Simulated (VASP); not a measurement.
# Si5Ge (P-6m2) in VASP: notebook

Runs on Si5Ge. Level: PBE. Tasks: single point, relaxation of cell and atoms.

All numbers are computed with VASP 6.6.1; they aren't measurements. Logs are shortened: lines on timing, memory, paths and dates and some standing lists are left out, and cuts for length are marked.

## (1) The cell of the first run

It takes space group P-6m2 (No. 187, hexagonal). Conventional cell: a = 2.699 Å, b = 2.699 Å, c = 15.095 Å, α = 90.00°, β = 90.00°, γ = 120.00°. Si (site symmetry 3m) has 12 Si at 2.70 to 2.96 Å within 3.6 Å. Within 3.6 Å of Si (site symmetry -6m2) lie 12 Si at 2.70 to 2.96 Å. Si (site symmetry 3m) has 9 Si at 2.70 to 2.96 Å and 3 Ge at 2.96 Å within 3.6 Å. Within 3.6 Å of Ge (site symmetry -6m2) lie 6 Ge at 2.70 Å and 6 Si at 2.96 Å.

## (2) Single point, PBE

The input, INCAR:

```
PREC     = Accurate       # precision mode
ENCUT    = 520            # plane-wave cutoff, eV
EDIFF    = 1E-6           # SCF threshold, eV
ISMEAR   = 0              # smearing method
SIGMA    = 0.1            # smearing width, eV
LREAL    = F              # projectors in reciprocal space
LASPH    = T              # aspherical terms in the spheres
NELM     = 80             # most SCF steps
ALGO     = Normal         # electronic algorithm
ISIF     = 2              # what is computed and relaxed
LWAVE    = F              # write WAVECAR
LCHARG   = F              # write CHGCAR
GGA      = PE             # functional
NBANDS   = 26             # bands
```

The input, KPOINTS:

```
Automatic mesh
0
Gamma
  6 6 1
```

The input, POSCAR:

```
Si5Ge
1.0
    2.6994667500      0.0000000000      0.0000000000
   -1.3497333700      2.3378067800      0.0000000000
    0.0000000000      0.0000000000     15.0953998400
Si Ge
5 1
Direct
    0.3333333300      0.6666666700      0.8333333300
    0.3333333300      0.6666666700      0.1666666700
    0.6666666700      0.3333333300      0.0000000000
    0.6666666700      0.3333333300      0.3333333300
    0.6666666700      0.3333333300      0.6666666700
    0.3333333300      0.6666666700      0.5000000000
```

Potentials or basis: VASP PAW PBE potentials, release 64 (Si, Ge_d).

Launch:

```sh
$ cat potpaw_PBE.64/Si/POTCAR potpaw_PBE.64/Ge_d/POTCAR > POTCAR
$ mpirun -np 1 vasp_std > vasp.out
```

OUTCAR:

```text
PREC = Accurate
   ENCUT = 520
   EDIFF = 1E-6
   ISMEAR = 0
   LREAL = F
   LASPH = T
   NELM = 80
   ISIF = 2
   GGA = PE

 ion  position               nearest neighbor table
   1  0.333  0.667  0.833-   5 2.96   5 2.96   5 2.96   3 2.96   3 2.96   3 2.96
   2  0.333  0.667  0.167-   4 2.96   4 2.96   4 2.96   3 2.96   3 2.96   3 2.96
   3  0.667  0.333  0.000-   1 2.96   2 2.96   1 2.96   2 2.96   1 2.96   2 2.96
   4  0.667  0.333  0.333-   2 2.96   2 2.96   2 2.96   6 2.96   6 2.96   6 2.96
   5  0.667  0.333  0.667-   1 2.96   1 2.96   1 2.96   6 2.96   6 2.96   6 2.96
   6  0.333  0.667  0.500-   4 2.96   5 2.96   4 2.96   5 2.96   4 2.96   5 2.96

  LATTYP: Found a hexagonal cell.
 ALAT       =     2.6994667500
 C/A-ratio  =     5.5919932483

  Lattice vectors:

 A1 = (   2.6994667500,   0.0000000000,   0.0000000000)
 A2 = (  -1.3497333700,   2.3378067800,   0.0000000000)
 A3 = (   0.0000000000,   0.0000000000,  15.0953998400)

Analysis of symmetry for initial positions (statically):
=====================================================================
 Subroutine PRICEL returns:
 Original cell was already a primitive cell.

 Routine SETGRP: Setting up the symmetry group for a
 hexagonal supercell.

 Subroutine GETGRP returns: Found 12 space group operations
 (whereof 12 operations were pure point group operations)
 out of a pool of 24 trial point group operations.

The static configuration has the point symmetry D_3h.

Analysis of symmetry for dynamics (positions and initial velocities):
=====================================================================
 Subroutine PRICEL returns:
 Original cell was already a primitive cell.

 Routine SETGRP: Setting up the symmetry group for a
 hexagonal supercell.

 Subroutine GETGRP returns: Found 12 space group operations
 (whereof 12 operations were pure point group operations)
 out of a pool of 24 trial point group operations.

The dynamic configuration has the point symmetry D_3h.

 Subroutine INISYM returns: Found 12 space group operations
 (whereof 12 operations are pure point group operations),
 and found     1 'primitive' translations

----------------------------------------------------------------------------------------

                                     Primitive cell

  volume of cell :      95.2645

  direct lattice vectors                    reciprocal lattice vectors
     2.699466750  0.000000000  0.000000000     0.370443533  0.213875673  0.000000000
    -1.349733370  2.337806780  0.000000000     0.000000000  0.427751347  0.000000000
     0.000000000  0.000000000 15.095399840     0.000000000  0.000000000  0.066245347

  length of vectors
     2.699466750  2.699466746 15.095399840     0.427751347  0.427751347  0.066245347

  position of ions in fractional coordinates (direct lattice)
     0.333333330  0.666666670  0.833333330
     0.333333330  0.666666670  0.166666670
     0.666666670  0.333333330  0.000000000
     0.666666670  0.333333330  0.333333330
     0.666666670  0.333333330  0.666666670
     0.333333330  0.666666670  0.500000000

  ion indices of the primitive-cell ions
   primitive index   ion index
                 1           1
                 2           2
                 3           3
                 4           4
                 5           5
                 6           6

----------------------------------------------------------------------------------------

 KPOINTS: Automatic mesh

Automatic generation of k-mesh.
 Grid dimensions read from file:
 generate k-points for:    6    6    1

 Generating k-lattice:

  Cartesian coordinates                     Fractional coordinates (reciprocal lattice)
     0.061740589  0.035645945  0.000000000     0.166666667  0.000000000  0.000000000
     0.000000000  0.071291891  0.000000000     0.000000000  0.166666667  0.000000000
     0.000000000  0.000000000  0.066245347     0.000000000  0.000000000  1.000000000

  Length of vectors
     0.071291891  0.071291891  0.066245347

  Shift w.r.t. Gamma in fractional coordinates (k-lattice)
     0.000000000  0.000000000  0.000000000

 Subroutine IBZKPT returns following result:
 ===========================================

 Found      7 irreducible k-points:

 Following reciprocal coordinates:
            Coordinates               Weight
  0.000000  0.000000  0.000000      1.000000
  0.166667  0.000000  0.000000      6.000000
  0.333333  0.000000  0.000000      6.000000
  0.500000  0.000000  0.000000      3.000000
  0.166667  0.166667  0.000000      6.000000
  0.333333  0.166667  0.000000     12.000000
  0.333333  0.333333  0.000000      2.000000
   k-points           NKPTS =      7   k-points in BZ     NKDIM =      7   number of bands    NBANDS=     26
   number of dos      NEDOS =    301   number of ions     NIONS =      6
   total plane-waves  NPLWV =  44800
   dimension x,y,z NGX =    20 NGY =   20 NGZ =  112
   dimension x,y,z NGXF=    40 NGYF=   40 NGZF=  224
   ions per type =               5   1
   NGX,Y,Z   is equivalent  to a cutoff of  12.32, 12.32, 12.33 a.u.
   NGXF,Y,Z  is equivalent  to a cutoff of  24.63, 24.63, 24.67 a.u.
 SYSTEM =  unknown system
   PREC   = accura    normal or accurate (medium, high low for compatibility)
   ISTART =      0    job   : 0-new  1-cont  2-samecut
   ICHARG =      2    charge: 1-file 2-atom 10-const
   ISPIN  =      1    spin polarized calculation?
   LNONCOLLINEAR =      F non collinear calculations
   LSORBIT =      F    spin-orbit coupling
   LASPH  =      T    aspherical Exc in radial PAW
   ENCUT  =  520.0 eV  38.22 Ry    6.18 a.u.   5.02  5.02 28.07*2*pi/ulx,y,z
   NELM   =     80;   NELMIN=  2; NELMDL= -5     # of ELM steps
   EDIFF  = 0.1E-05   stopping-criterion for ELM
   LREAL  =      F    real-space projection
   EDIFFG = 0.1E-04   stopping-criterion for IOM
   NSW    =      0    number of steps for IOM
   IBRION =     -1    ionic relax: 0-MD 1-quasi-New 2-CG
   NFREE  =      0    steps in history (QN), initial steepest desc. (CG)
   ISIF   =      2    stress and relaxation
   ISYM   =      2    0-nonsym 1-usesym 2-fastsym
   POTIM  = 0.5000    time-step for ionic-motion
   TEBEG  =    0.0;   TEEND  =   0.0 temperature during run
   PSTRESS=    0.0 pullay stress
   NELECT =      34.0000    total number of electrons
   NUPDOWN=      -1.0000    fix difference up-down
   EMIN   =  10.00;   EMAX   =-10.00  energy-range for DOS
   EFERMI =   0.00;   METHOD = LEGACY
   ISMEAR =     0;   SIGMA  =   0.10  broadening in eV -4-tet -1-fermi 0-gaus
   EFERMI_NEDOS =   21; number of points for ismear=-14 and -15
   IALGO  =     38    algorithm
   IMIX   =      4    mixing-type and parameters
     AMIX     =   0.40;   BMIX     =  1.00
     AMIX_MAG =   1.60;   BMIX_MAG =  1.00
  volume/ion in A,a.u.               =      15.88       107.15
  Fermi-wavevector in a.u.,A,eV,Ry     =   1.161246  2.194436 18.347337  1.348491
  Thomas-Fermi vector in A             =   2.297820
   LORBIT       =      0    0 simple, 1 ext, 2 COOP (PROOUT), +10 PAW based schemes
   GGA     = PE    functional components
   LHFCALC =     F    Hartree Fock is set to
   AEXX    =    0.0000 exact exchange contribution
   IVDW    =     0    specifies the selected vdW correction
   LEPSILON=     F    determine dielectric tensor
   LRPA    =     F    only Hartree local field effects (RPA)
 non-spin polarized calculation
 Gauss-broadening in eV      SIGMA  =   0.10
  energy-cutoff  :      520.00
  volume of cell :       95.26
 maximum number of plane-waves:      2583
 NGX is ok and might be reduce to    20

 number of electron      33.9999991 magnetization

 Free energy of the ion-electron system (eV)
  ---------------------------------------------------
  ext. energy  EPLUGINS =         0.00000000
  ---------------------------------------------------
  free energy    TOTEN  =       -28.35452690 eV

  energy without entropy =      -28.34466782  energy(sigma->0) =      -28.34959736

 E-fermi :   9.1627     XC(G=0): -11.0328

 val. band max:        9.0489253390   @ k =   0.3333   0.1667   0.0000
 cond. band min:       9.2541565454   @ k =   0.3333   0.0000   0.0000
 fundamental gap:      0.2052312064
 Fermi energy:         9.1626745326

 k-point     1 :       0.0000    0.0000    0.0000
  band No.  band energies     occupation
      1     -16.0016      2.00000
      2     -15.9630      2.00000
      3     -15.9630      2.00000
      4     -15.8339      2.00000
      5     -15.8339      2.00000
      6      -5.1218      2.00000
[... 18 lines left out ...]
     25      19.7086      0.00000
     26      19.7222      0.00000

 k-point     2 :       0.1667    0.0000    0.0000
  band No.  band energies     occupation
      1     -15.9950      2.00000
      2     -15.9472      2.00000
      3     -15.9121      2.00000
      4     -15.8650      2.00000
      5     -15.8406      2.00000
      6      -4.3670      2.00000
[... 18 lines left out ...]
     25      16.6230      0.00000
     26      16.6703      0.00000

 k-point     3 :       0.3333    0.0000    0.0000
  band No.  band energies     occupation
      1     -16.0365      2.00000
      2     -15.9257      2.00000
      3     -15.8650      2.00000
      4     -15.8539      2.00000
      5     -15.8088      2.00000
      6      -2.1021      2.00000
[... 18 lines left out ...]
     25      14.5870      0.00000
     26      14.6717      0.00000

 k-point     4 :       0.5000    0.0000    0.0000
  band No.  band energies     occupation
      1     -16.0591      2.00000
      2     -15.9552      2.00000
      3     -15.8606      2.00000
      4     -15.8243      2.00000
      5     -15.7564      2.00000
      6       1.3128      2.00000
[... 18 lines left out ...]
     25      13.9523      0.00000
     26      13.9827      0.00000

 k-point     5 :       0.1667    0.1667    0.0000
  band No.  band energies     occupation
      1     -15.9786      2.00000
      2     -15.9405      2.00000
      3     -15.9049      2.00000
      4     -15.8564      2.00000
      5     -15.8275      2.00000
      6      -2.8560      2.00000
[... 18 lines left out ...]
     25      12.9733      0.00000
     26      13.0556      0.00000

 k-point     6 :       0.3333    0.1667    0.0000
  band No.  band energies     occupation
      1     -15.9955      2.00000
      2     -15.9394      2.00000
      3     -15.8765      2.00000
      4     -15.8577      2.00000
      5     -15.7890      2.00000
      6       0.1378      2.00000
[... 18 lines left out ...]
     25      11.3624      0.00000
     26      11.4386      0.00000

 k-point     7 :       0.3333    0.3333    0.0000
  band No.  band energies     occupation
      1     -15.9179      2.00000
      2     -15.9159      2.00000
      3     -15.8807      2.00000
      4     -15.8790      2.00000
      5     -15.8503      2.00000
      6       3.2370      2.00000
[... 18 lines left out ...]
     25       9.9493      0.00000
     26      12.8282      0.00000

------------------------ aborting loop because EDIFF is reached ----------------------------------------

  FORCE on cell =-STRESS in cart. coord.  units (eV):
  Direction    XX          YY          ZZ          XY          YZ          ZX
  --------------------------------------------------------------------------------------
  -------------------------------------------------------------------------------------
  Total       -2.2113117     -2.2113117      3.5218843     -0.0000000      0.0000000      0.0000000
  in kB      -37.1902693    -37.1902692     59.2317346     -0.0000001      0.0000000      0.0000000
  external PRESSURE =      -5.0496013 kB  Pullay stress =       0.0000000 kB

 VOLUME and BASIS-vectors are now :
 -----------------------------------------------------------------------------
  energy-cutoff  :      520.00
  volume of cell :       95.26
      direct lattice vectors                 reciprocal lattice vectors
     2.699466750  0.000000000  0.000000000     0.370443533  0.213875673  0.000000000
    -1.349733370  2.337806780  0.000000000     0.000000000  0.427751347  0.000000000
     0.000000000  0.000000000 15.095399840     0.000000000  0.000000000  0.066245347

 POSITION                                       TOTAL-FORCE (eV/Angst)
 -----------------------------------------------------------------------------------
     -0.00000      1.55854     12.57950         0.000000     -0.000000      0.049182
     -0.00000      1.55854      2.51590         0.000000     -0.000000     -0.049182
      1.34973      0.77927      0.00000         0.000000     -0.000000      0.000000
      1.34973      0.77927      5.03180         0.000000      0.000000     -0.435063
      1.34973      0.77927     10.06360         0.000000      0.000000      0.435063
     -0.00000      1.55854      7.54770        -0.000000     -0.000000      0.000000
 -----------------------------------------------------------------------------------
    total drift:                                0.000008     -0.000005      0.000000

  FREE ENERGIE OF THE ION-ELECTRON SYSTEM (eV)
  ---------------------------------------------------
  free  energy   TOTEN  =       -28.3545269014 eV

  energy  without entropy=      -28.3446678153  energy(sigma->0) =      -28.34959736
```

Run time: 49 s. Hardware: 1 thread of Intel Xeon 8259CL, shared host; peak memory 0.2 GiB.

What came out:

```
Free energy            : -28.3545 eV
Pressure               : -0.5 GPa
Largest force          : 0.435 eV/Å
Band gap on the k mesh : zero (bands 17 and 18 overlap by 9.80 eV)
```

Forces on the atoms (eV/Å):
```
Si   0.000  0.000  0.049
Si   0.000  0.000 -0.049
Si   0.000  0.000  0.000
Si   0.000  0.000 -0.435
Si   0.000  0.000  0.435
Ge   0.000  0.000  0.000
```

Stress tensor (GPa, compression positive):
```
-3.72  0.00  0.00
 0.00 -3.72  0.00
 0.00  0.00  5.92
```

Caveat: the k points lie up to 0.45 Å⁻¹ apart, too coarse for converged energies and pressures of a metal.

## (3) Single point, PBE

This run uses another cell than the first one, of the same volume but with other edges.

INCAR, as its differences from that of step 2:

```diff
@@ -7,3 +7,3 @@
 LASPH    = T              # aspherical terms in the spheres
-NELM     = 80             # most SCF steps
+NELM     = 60             # most SCF steps
 ALGO     = Normal         # electronic algorithm
```

KPOINTS is that of step 2.

The input, POSCAR:

```
Si5Ge
1.0
    2.6705660479     -0.0000000029      0.0000000000
   -1.3352830215      2.3127780414      0.0000000000
    0.0000000000      0.0000000000     15.4078093362
Si Ge
5 1
Direct
    0.3333333333      0.6666666667      0.8462184287
    0.3333333333      0.6666666667      0.1537815713
    0.6666666667      0.3333333333      0.0000000000
    0.6666666667      0.3333333333      0.3183994876
    0.6666666667      0.3333333333      0.6816005124
    0.3333333333      0.6666666667      0.5000000000
```

Potentials or basis: VASP PAW PBE potentials, release 64 (Si, Ge_d).

Launch:

```sh
$ cat potpaw_PBE.64/Si/POTCAR potpaw_PBE.64/Ge_d/POTCAR > POTCAR
$ mpirun -np 1 vasp_std > vasp.out
```

Run time: 51 s. Hardware: 1 thread of Intel Xeon 8259CL, shared host; peak memory 0.2 GiB.

Results (log left out):

```yaml
Free_energy: -28.5335 eV
Pressure: 0.0 GPa
Largest_force: 0.014 eV/Å
Band_gap_on_the_k_mesh: zero (bands 17 and 18 overlap by 9.20 eV)
```

Forces in eV/Å, atoms in the order of the input:
```
Si   0.000  0.000  0.014
Si   0.000  0.000 -0.014
Si   0.000  0.000  0.000
Si   0.000  0.000 -0.005
Si   0.000  0.000  0.005
Ge   0.000  0.000  0.000
```

Stress tensor (GPa, compression positive):
```
-0.10  0.00  0.00
 0.00 -0.10  0.00
 0.00  0.00  0.05
```

Levels at points of the mesh, in eV from the Fermi level:
```tsv
k point	band 14	band 15	band 16	band 17	band 18	band 19	band 20	band 21
(0.00, 0.00, 0.00)	-3.91	0.92	1.33	6.38	8.28	9.72	9.72	10.26
(0.50, 0.00, 0.00)	-4.98	-4.76	-3.04	-2.85	-1.14	0.37	1.90	1.98
```

Caveat: the k points lie up to 0.45 Å⁻¹ apart, too coarse for converged energies and pressures of a metal.

## (4) Relaxation of cell and atoms, PBE

The input, INCAR:

```
SYSTEM = Si5Ge
PREC = Accurate ; ENCUT = 600
EDIFF = 1E-6 ; ISMEAR = 0
SIGMA = 0.1 ; LREAL = .FALSE.
LASPH = .TRUE. ; NELM = 80
ALGO = Normal ; ISIF = 3
LWAVE = .FALSE. ; LCHARG = .FALSE.
GGA = PE ; IBRION = 2
NSW = 90 ; EDIFFG = -0.04
```

The input, KPOINTS:

```
regular mesh
0
G
  6 6 1
  0 0 0
```

The input, POSCAR:

```
Si5Ge
1.0
    2.6994667500      0.0000000000      0.0000000000
   -1.3497333700      2.3378067800      0.0000000000
    0.0000000000      0.0000000000     15.0953998400
Si Ge
5 1
Direct
    0.3333333300      0.6666666700      0.8333333300
    0.3333333300      0.6666666700      0.1666666700
    0.6666666700      0.3333333300      0.0000000000
    0.6666666700      0.3333333300      0.3333333300
    0.6666666700      0.3333333300      0.6666666700
    0.3333333300      0.6666666700      0.5000000000
```

Launch:

```sh
$ cat potpaw_PBE.64/Si/POTCAR potpaw_PBE.64/Ge_d/POTCAR > POTCAR
$ mpirun -np 1 vasp_std > vasp.out
```

It took 8.2 min on 1 thread of Intel Xeon 8259CL, shared host; peak memory 0.26 GiB.

The run converged. Its results:

- Free energy: -28.3681 eV
- Relaxed volume: 15.72 Å³/atom
- Relaxed cell: a = 2.670 Å, b = 2.670 Å, c = 15.271 Å, α = 90.00°, β = 90.00°, γ = 120.00°
- Space group after relaxing (to 0.1 Å): P-6m2 (No. 187)
- Energy gained by relaxing: 31.2 meV/atom
- Ionic steps: 19
- Pressure after relaxing: 0.1 GPa
- Largest force after relaxing: 0.019 eV/Å

Forces on the atoms (eV/Å):
```
Si   0.000  0.000  0.002
Si   0.000  0.000 -0.002
Si   0.000  0.000  0.000
Si   0.000  0.000  0.019
Si   0.000  0.000 -0.019
Ge   0.000  0.000  0.000
```

Stress tensor (GPa, compression positive):
```
-0.04  0.00  0.00
 0.00 -0.04  0.00
 0.00  0.00  0.22
```

Step by step:
```tsv
step	energy change (eV)	largest force (eV/Å)	pressure (GPa)	volume (Å³)
1	0.0000	0.5216	-1.37	95.26
2	-0.0373	0.4712	0.89	93.38
3	-0.0434	0.4840	0.27	93.88
4	-0.0699	0.4229	0.34	93.75
5	-0.1122	0.2624	0.73	93.37
6	-0.1125	0.2897	0.74	93.33
7	-0.1255	0.2734	-0.57	94.79
8	-0.1270	0.2625	-1.40	95.76
9	-0.1344	0.2483	-1.41	95.74
10	-0.1529	0.2048	-1.26	95.68
11	-0.1717	0.1074	-0.88	95.56
12	-0.1857	0.0629	-0.24	94.67
13	-0.1858	0.0677	-0.11	94.59
14	-0.1858	0.0665	-0.21	94.61
15	-0.1862	0.0579	0.09	94.42
16	-0.1863	0.0555	0.12	94.37
17	-0.1864	0.0507	0.19	94.26
18	-0.1867	0.0424	0.12	94.27
19	-0.1873	0.0187	0.05	94.30
```

Final structure:
```
Si Ge
1.0
     2.67027    0.00000    0.00000
    -1.33513    2.31252    0.00000
     0.00000    0.00000   15.27069
Si Ge
5 1
Direct
  0.33333 0.66667 0.84745
  0.33333 0.66667 0.15255
  0.66667 0.33333 0.00000
  0.66667 0.33333 0.31643
  0.66667 0.33333 0.68357
  0.33333 0.66667 0.50000
```

Levels at points of the mesh, in eV from the Fermi level:
```csv
k point,band 15,band 16,band 17,band 18,band 19,band 20,band 21
"(0.00, 0.00, 0.00)",0.93,1.39,6.56,8.34,9.40,9.40,10.00
"(0.50, 0.00, 0.00)",-4.93,-3.14,-2.94,-1.31,0.19,1.83,1.95
```

Caveat: the k points lie up to 0.45 Å⁻¹ apart in the final cell; the highest band isn't always empty, so the run may have too few bands.

## (5) The runs side by side

```tsv
task	cell	cutoff (eV)	gap on the mesh (eV)	pressure (GPa)	largest force (eV/Å)
single point	a = 2.699, b = 2.699, c = 15.095 Å, angles 90.0, 90.0, 120.0°, 6 atoms, atomic positions A	520	none	-0.5	0.44
single point	a = 2.671, b = 2.671, c = 15.408 Å, angles 90.0, 90.0, 120.0°, 6 atoms, atomic positions B	520	none	0.0	0.01
relaxation of cell and atoms	relaxed from a = 2.699, b = 2.699, c = 15.095 Å, angles 90.0, 90.0, 120.0°, 6 atoms, atomic positions A	600	-	0.1	0.02
```

Alike in all rows: level PBE; potentials or basis VASP PAW PBE potentials, release 64 (Si, Ge_d); no spin polarisation; k mesh 6 × 6 × 1; smearing gaussian 0.1 eV.

Caveats: all runs use coarse meshes; the highest band isn't always empty, so the run may have too few bands (at least some runs).

Absolute energies hang on the potentials; compare differences alone.

The «fundamental gap» in VASP's log is the distance between the sampled levels on either side of the Fermi energy, which even a metal has on a finite mesh.

Follow-up:

There is a warning in the output of one of the VASP runs behind these results (Si5Ge, PBE, 6×6×1 mesh):

```
Your highest band is occupied at some k-points! Unless you are
performing a calculation for an insulator or semiconductor, without
unoccupied bands, you have included TOO FEW BANDS!! Please increase
the parameter NBANDS in file INCAR to ensure that the highest band
is unoccupied at all k-points. It is always recommended to include
a few unoccupied bands to accelerate the convergence of
molecular-dynamics runs (even for insulators or semiconductors),
since the presence of unoccupied bands improves wavefunction
prediction and helps to suppress 'band-crossings'.
```

With 21 bands the highest one wasn't always empty. A run without an empty band can't tell whether further states should be occupied, and if they should, its results are off.

So the calculation was run again with this line in the INCAR, all else as before:

```
NBANDS = 30
```

The warning no longer appears.

|  | first run | second run |
| --- | --- | --- |
| energy per atom, σ → 0 (eV) | -4.7268 | -4.7547 |
| relaxed volume per atom (Å³) | 15.72 | 15.83 |
| relaxed length of the first cell vector (Å) | 2.670 | 2.668 |
| relaxed length of the third cell vector (Å) | 15.271 | 15.408 |

With the change the energy per atom falls by 0.0279 eV. As far as this setting goes, the second run's values are the better ones. The other settings and the input cell are as before, and weren't tested.

Both runs used VASP 6.6.1, the later one in a build with local bug fixes that don't change this comparison. The second took 7.1 min on one core of an Intel Xeon Platinum 8375C, on a shared host.
